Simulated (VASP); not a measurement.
# BP (F-43m) in VASP: dielectric tensor with r2SCAN

Aim: the dielectric tensor of BP with r2SCAN.

All numbers are computed with VASP 6.6.1; they aren't measurements. Logs are shortened: lines on timing, memory, paths and dates and some standing lists are left out, and cuts for length are marked.

### 1 The cell of the first run

The structure is cubic, space group F-43m (No. 216). The conventional cell has a = 4.537 Å, b = 4.537 Å, c = 4.537 Å, α = 90.00°, β = 90.00°, γ = 90.00°. Within 2.6 Å of B (site symmetry -43m) lie 4 P at 1.96 Å. Within 2.6 Å of P (site symmetry -43m) lie 4 B at 1.96 Å.

### 2 Dielectric tensor, r2SCAN

The input, INCAR:

```
ALGO     = Normal         # electronic algorithm
EDIFF    = 1E-8           # SCF threshold, eV
ENCUT    = 520            # plane-wave cutoff, eV
ISIF     = 2              # what is computed and relaxed
ISMEAR   = 0              # smearing method
LASPH    = T              # aspherical terms in the spheres
LCALCEPS = T            
LCHARG   = F              # write CHGCAR
LMIXTAU  = T            
LREAL    = F              # projectors in reciprocal space
LWAVE    = F              # write WAVECAR
METAGGA  = R2SCAN         # meta-GGA
NELM     = 60             # most SCF steps
PREC     = Accurate       # precision mode
SIGMA    = 0.01           # smearing width, eV
```

The input, KPOINTS:

```
k-points
0
Gamma
  8 8 8
```

The input, POSCAR:

```
BP
1.0
    0.0000000000      2.2683155811      2.2683155811
    2.2683155811      0.0000000000      2.2683155811
    2.2683155811      2.2683155811      0.0000000000
B P
1 1
Direct
    0.0000000000      0.0000000000      0.0000000000
    0.2500000000      0.2500000000      0.2500000000
```

Potentials or basis: VASP PAW PBE potentials, release 64 (B, P).

Launch:

```sh
$ cat potpaw_PBE.64/B/POTCAR potpaw_PBE.64/P/POTCAR > POTCAR
$ mpirun -np 1 vasp_std > vasp.out
```

OUTCAR:

```text
EDIFF = 1E-8
   ENCUT = 520
   ISIF = 2
   ISMEAR = 0
   LASPH = T
   LREAL = F
   METAGGA = R2SCAN
   NELM = 60
   PREC = Accurate

 ion  position               nearest neighbor table
   1  0.000  0.000  0.000-   2 1.96   2 1.96   2 1.96   2 1.96
   2  0.250  0.250  0.250-   1 1.96   1 1.96   1 1.96   1 1.96

  LATTYP: Found a face centered cubic cell.
 ALAT       =     4.5366311622

  Lattice vectors:

 A1 = (   0.0000000000,   2.2683155811,   2.2683155811)
 A2 = (   2.2683155811,   0.0000000000,   2.2683155811)
 A3 = (   2.2683155811,   2.2683155811,   0.0000000000)

Analysis of symmetry for initial positions (statically):
=====================================================================
 Subroutine PRICEL returns:
 Original cell was already a primitive cell.

 Routine SETGRP: Setting up the symmetry group for a
 face centered cubic supercell.

 Subroutine GETGRP returns: Found 24 space group operations
 (whereof 24 operations were pure point group operations)
 out of a pool of 48 trial point group operations.

The static configuration has the point symmetry T_d .

Analysis of symmetry for dynamics (positions and initial velocities):
=====================================================================
 Subroutine PRICEL returns:
 Original cell was already a primitive cell.

 Routine SETGRP: Setting up the symmetry group for a
 face centered cubic supercell.

 Subroutine GETGRP returns: Found 24 space group operations
 (whereof 24 operations were pure point group operations)
 out of a pool of 48 trial point group operations.

The dynamic configuration has the point symmetry T_d .

 Subroutine INISYM returns: Found 24 space group operations
 (whereof 24 operations are pure point group operations),
 and found     1 'primitive' translations

----------------------------------------------------------------------------------------

                                     Primitive cell

  volume of cell :      23.3421

  direct lattice vectors                    reciprocal lattice vectors
     0.000000000  2.268315581  2.268315581    -0.220427882  0.220427882  0.220427882
     2.268315581  0.000000000  2.268315581     0.220427882 -0.220427882  0.220427882
     2.268315581  2.268315581  0.000000000     0.220427882  0.220427882 -0.220427882

  length of vectors
     3.207882659  3.207882659  3.207882659     0.381792292  0.381792292  0.381792292

  position of ions in fractional coordinates (direct lattice)
     0.000000000  0.000000000  0.000000000
     0.250000000  0.250000000  0.250000000

  ion indices of the primitive-cell ions
   primitive index   ion index
                 1           1
                 2           2

----------------------------------------------------------------------------------------

 KPOINTS: k-points

Automatic generation of k-mesh.
 Grid dimensions read from file:
 generate k-points for:    8    8    8

 Generating k-lattice:

  Cartesian coordinates                     Fractional coordinates (reciprocal lattice)
    -0.027553485  0.027553485  0.027553485     0.125000000  0.000000000  0.000000000
     0.027553485 -0.027553485  0.027553485     0.000000000  0.125000000  0.000000000
     0.027553485  0.027553485 -0.027553485     0.000000000  0.000000000  0.125000000

  Length of vectors
     0.047724036  0.047724036  0.047724036

  Shift w.r.t. Gamma in fractional coordinates (k-lattice)
     0.000000000  0.000000000  0.000000000

 Subroutine IBZKPT returns following result:
 ===========================================

 Found     29 irreducible k-points:

 Following reciprocal coordinates:
            Coordinates               Weight
  0.000000  0.000000  0.000000      1.000000
  0.125000  0.000000  0.000000      8.000000
  0.250000  0.000000  0.000000      8.000000
  0.375000  0.000000  0.000000      8.000000
  0.500000  0.000000  0.000000      4.000000
  0.125000  0.125000  0.000000      6.000000
[... 16 lines left out ...]
  0.500000  0.250000  0.125000     48.000000
 -0.375000  0.250000  0.125000     24.000000
 [... further k-points ...]
   k-points           NKPTS =     29   k-points in BZ     NKDIM =     29   number of bands    NBANDS=      8
   number of dos      NEDOS =    301   number of ions     NIONS =      2
   total plane-waves  NPLWV =  13824
   dimension x,y,z NGX =    24 NGY =   24 NGZ =   24
   dimension x,y,z NGXF=    48 NGYF=   48 NGZF=   48
   ions per type =               1   1
   NGX,Y,Z   is equivalent  to a cutoff of  12.44, 12.44, 12.44 a.u.
   NGXF,Y,Z  is equivalent  to a cutoff of  24.88, 24.88, 24.88 a.u.
 SYSTEM =  unknown system
   PREC   = accura    normal or accurate (medium, high low for compatibility)
   ISTART =      0    job   : 0-new  1-cont  2-samecut
   ICHARG =      2    charge: 1-file 2-atom 10-const
   ISPIN  =      1    spin polarized calculation?
   LNONCOLLINEAR =      F non collinear calculations
   LSORBIT =      F    spin-orbit coupling
   LASPH  =      T    aspherical Exc in radial PAW
   ENCUT  =  520.0 eV  38.22 Ry    6.18 a.u.   5.96  5.96  5.96*2*pi/ulx,y,z
   NELM   =     60;   NELMIN=  2; NELMDL= -5     # of ELM steps
   EDIFF  = 0.1E-07   stopping-criterion for ELM
   LREAL  =      F    real-space projection
   EDIFFG = 0.1E-06   stopping-criterion for IOM
   NSW    =      0    number of steps for IOM
   IBRION =     -1    ionic relax: 0-MD 1-quasi-New 2-CG
   NFREE  =      0    steps in history (QN), initial steepest desc. (CG)
   ISIF   =      2    stress and relaxation
   ISYM   =      2    0-nonsym 1-usesym 2-fastsym
   POTIM  = 0.5000    time-step for ionic-motion
   TEBEG  =    0.0;   TEEND  =   0.0 temperature during run
   PSTRESS=    0.0 pullay stress
   NELECT =       8.0000    total number of electrons
   NUPDOWN=      -1.0000    fix difference up-down
   EMIN   =  10.00;   EMAX   =-10.00  energy-range for DOS
   EFERMI =   0.00;   METHOD = LEGACY
   ISMEAR =     0;   SIGMA  =   0.01  broadening in eV -4-tet -1-fermi 0-gaus
   EFERMI_NEDOS =   21; number of points for ismear=-14 and -15
   IALGO  =     38    algorithm
   IMIX   =      4    mixing-type and parameters
     AMIX     =   0.40;   BMIX     =  1.00
     AMIX_MAG =   1.60;   BMIX_MAG =  1.00
  volume/ion in A,a.u.               =      11.67        78.76
  Fermi-wavevector in a.u.,A,eV,Ry     =   1.145666  2.164995 17.858334  1.312551
  Thomas-Fermi vector in A             =   2.282353
   LORBIT       =      0    0 simple, 1 ext, 2 COOP (PROOUT), +10 PAW based schemes
   METAGGA = R2SCAN    functional components
   LHFCALC =     F    Hartree Fock is set to
   AEXX    =    0.0000 exact exchange contribution
   IVDW    =     0    specifies the selected vdW correction
   LEPSILON=     F    determine dielectric tensor
   LRPA    =     F    only Hartree local field effects (RPA)
   LRPA       =     F
 non-spin polarized calculation
 Gauss-broadening in eV      SIGMA  =   0.01
  energy-cutoff  :      520.00
  volume of cell :       23.34
 maximum number of plane-waves:       638
   NGX = 11   NGY = 11   NGZ = 11

 number of electron       8.0000000 magnetization

 Free energy of the ion-electron system (eV)
  ---------------------------------------------------
  ext. energy  EPLUGINS =         0.00000000
  ---------------------------------------------------
  free energy    TOTEN  =       -17.30956969 eV

  energy without entropy =      -17.30956969  energy(sigma->0) =      -17.30956969

 E-fermi :   7.4537     XC(G=0): -11.5046

 val. band max:        7.4008743074   @ k =   0.0000   0.0000   0.0000
 cond. band min:   10000.0000000000   @ k =   0.0000   0.0000   0.0000
 fundamental gap:   9992.5991256926
 Fermi energy:         7.4537460235

 k-point     1 :       0.0000    0.0000    0.0000
  band No.  band energies     occupation
      1      -8.8673      2.00000
      2       7.4004      2.00000
      3       7.4005      2.00000
      4       7.4009      2.00000
      5   10000.0000      0.00000
      6   10000.0000      0.00000
      7   10000.0000      0.00000
      8   10000.0000      0.00000
[... 243 lines left out ...]
 k-point    24 :      -0.3750    0.2500    0.1250
  band No.  band energies     occupation
      1      -4.6692      2.00000
      2      -1.5139      2.00000
      3       2.6341      2.00000
      4       4.1178      2.00000
      5   10000.0000      0.00000
      6   10000.0000      0.00000
      7   10000.0000      0.00000
      8   10000.0000      0.00000

 [... further k-points ...]

------------------------ aborting loop because EDIFF is reached ----------------------------------------

            Ionic dipole moment: p[ion]=(     5.67079     5.67079     5.67079 ) |e| Angst

 Total electronic dipole moment: p[elc]=(     0.00115     0.00115     0.01099 ) |e| Angst

 MACROSCOPIC STATIC DIELECTRIC TENSOR (including local field effects)
 ------------------------------------------------------
           8.632895     0.000000    -0.000000
          -0.000000     8.632895    -0.000000
           0.000000     0.000000     8.632895
 ------------------------------------------------------

 PIEZOELECTRIC TENSOR (including local field effects) (e Angst)
          XX          YY          ZZ          XY          YZ          ZX
  --------------------------------------------------------------------------------
  x     0.00000    -0.00000    -0.00000     0.00000     0.09509     0.00000
  y    -0.00000    -0.00000    -0.00000     0.00000     0.00000     0.09509
  z    -0.00000    -0.00000     0.00000     0.09509    -0.00000    -0.00000

 PIEZOELECTRIC TENSOR (including local field effects) (C/m^2)
          XX          YY          ZZ          XY          YZ          ZX
  --------------------------------------------------------------------------------
  x     0.00000    -0.00000    -0.00000     0.00000     0.06527     0.00000
  y    -0.00000    -0.00000    -0.00000     0.00000     0.00000     0.06527
  z    -0.00000    -0.00000     0.00000     0.06527    -0.00000    -0.00000

 BORN EFFECTIVE CHARGES (including local field effects) (in |e|, cummulative output)
 ---------------------------------------------------------------------------------
 ion    1
    1    -0.44266     0.00000     0.00000
    2    -0.00000    -0.44266    -0.00000
    3    -0.00000    -0.00000    -0.44266
 ion    2
    1     0.44266     0.00000     0.00000
    2    -0.00000     0.44266    -0.00000
    3    -0.00000    -0.00000     0.44266

  FORCE on cell =-STRESS in cart. coord.  units (eV):
  Direction    XX          YY          ZZ          XY          YZ          ZX
  --------------------------------------------------------------------------------------
  -------------------------------------------------------------------------------------
  Total       -0.0730441     -0.0730441     -0.0730441      0.0000000      0.0000000      0.0000000
  in kB       -5.0136633     -5.0136633     -5.0136633      0.0000000      0.0000000      0.0000000
  external PRESSURE =      -5.0136633 kB  Pullay stress =       0.0000000 kB

 VOLUME and BASIS-vectors are now :
 -----------------------------------------------------------------------------
  energy-cutoff  :      520.00
  volume of cell :       23.34
      direct lattice vectors                 reciprocal lattice vectors
     0.000000000  2.268315581  2.268315581    -0.220427882  0.220427882  0.220427882
     2.268315581  0.000000000  2.268315581     0.220427882 -0.220427882  0.220427882
     2.268315581  2.268315581  0.000000000     0.220427882  0.220427882 -0.220427882

 POSITION                                       TOTAL-FORCE (eV/Angst)
 -----------------------------------------------------------------------------------
      0.00000      0.00000      0.00000        -0.000000     -0.000000     -0.000000
      1.13416      1.13416      1.13416         0.000000      0.000000      0.000000
 -----------------------------------------------------------------------------------
    total drift:                                0.000000      0.000000      0.000000

  FREE ENERGIE OF THE ION-ELECTRON SYSTEM (eV)
  ---------------------------------------------------
  free  energy   TOTEN  =       -17.3095696897 eV

  energy  without entropy=      -17.3095696897  energy(sigma->0) =      -17.30956969
```

It took 22 min on 1 thread of Intel Xeon 8259CL, shared host; peak memory 0.26 GiB.

Results:

- Band gap on the k mesh: 1.48 eV (least direct gap 3.64 eV)
- Electronic dielectric tensor (diagonal): 8.63
- Born charges (mean of the diagonal): B -0.44; P +0.44 e

Levels at points of the mesh, in eV from the valence-band top:
| k point | band 1 | band 2 | band 3 | band 4 | band 5 | band 6 | band 7 | band 8 |
| --- | --- | --- | --- | --- | --- | --- | --- | --- |
| (0.00, 0.00, 0.00) | -16.27 | 0.00 | 0.00 | 0.00 | 3.64 | 3.64 | 3.64 | 8.02 |
| (0.50, 0.00, 0.00) | -12.77 | -9.51 | -1.87 | -1.87 | 4.14 | 5.03 | 5.03 | 10.92 |
| (0.50, 0.50, 0.00) | -11.10 | -9.13 | -4.35 | -4.35 | 1.54 | 1.91 | 13.07 | 13.07 |

Electronic dielectric tensor:
```
8.63 0.00 0.00
0.00 8.63 0.00
0.00 0.00 8.63
```

Born effective charge tensors (e):
atom 1, B
```
-0.44  0.00  0.00
 0.00 -0.44  0.00
 0.00  0.00 -0.44
```
atom 2, P
```
0.44 0.00 0.00
0.00 0.44 0.00
0.00 0.00 0.44
```

Dipole moments of the cell (e·Å, modulo the quantum; the electronic one includes what the last applied field induces): ionic 5.671, 5.671, 5.671; electronic 0.001, 0.001, 0.011

Caveat: the PAW data sets were made with another functional, which shifts forces and pressure a little.

Where the log of VASP gives a gap of about 10000 eV, its empty bands hold a placeholder energy. The results here don't use that gap.

Follow-up:

The output of the VASP run above holds a warning:

```
One or more components of EFIELD_PEAD are too large for comfort. In
all probability, you are too near to the onset of Zener tunneling.
Possible SOLUTIONS:
) Choose a smaller electric field.
) Use a less dense grid of k-points.
```

The finite field is too strong for this gap and k mesh. Near the onset of Zener tunnelling the polarised state is no longer stable, and the response needn't be linear. A weaker field also needs a tight EDIFF, as the signal shrinks with it.

So the calculation was run again with this line in the INCAR, and nothing else changed:

```
EFIELD_PEAD = 0.002 0.002 0.002
```

The warning no longer appears.

|  | first run | second run |
| --- | --- | --- |
| electronic dielectric constant, mean of the diagonal | 8.63 | 8.54 |
| largest Born charge in size, mean of the diagonal (e) | 0.44 | 0.44 |

With the change the dielectric constant falls by 0.09 (1.0 %). The weaker field's signal is nearer the noise of the electronic convergence, so the difference is a guide to the uncertainty rather than a correction.

Both runs used VASP 6.6.1, the later one in a build with local bug fixes that don't change this comparison. The second took 11 min on one core of an Intel Xeon Platinum 8375C, on a shared host.
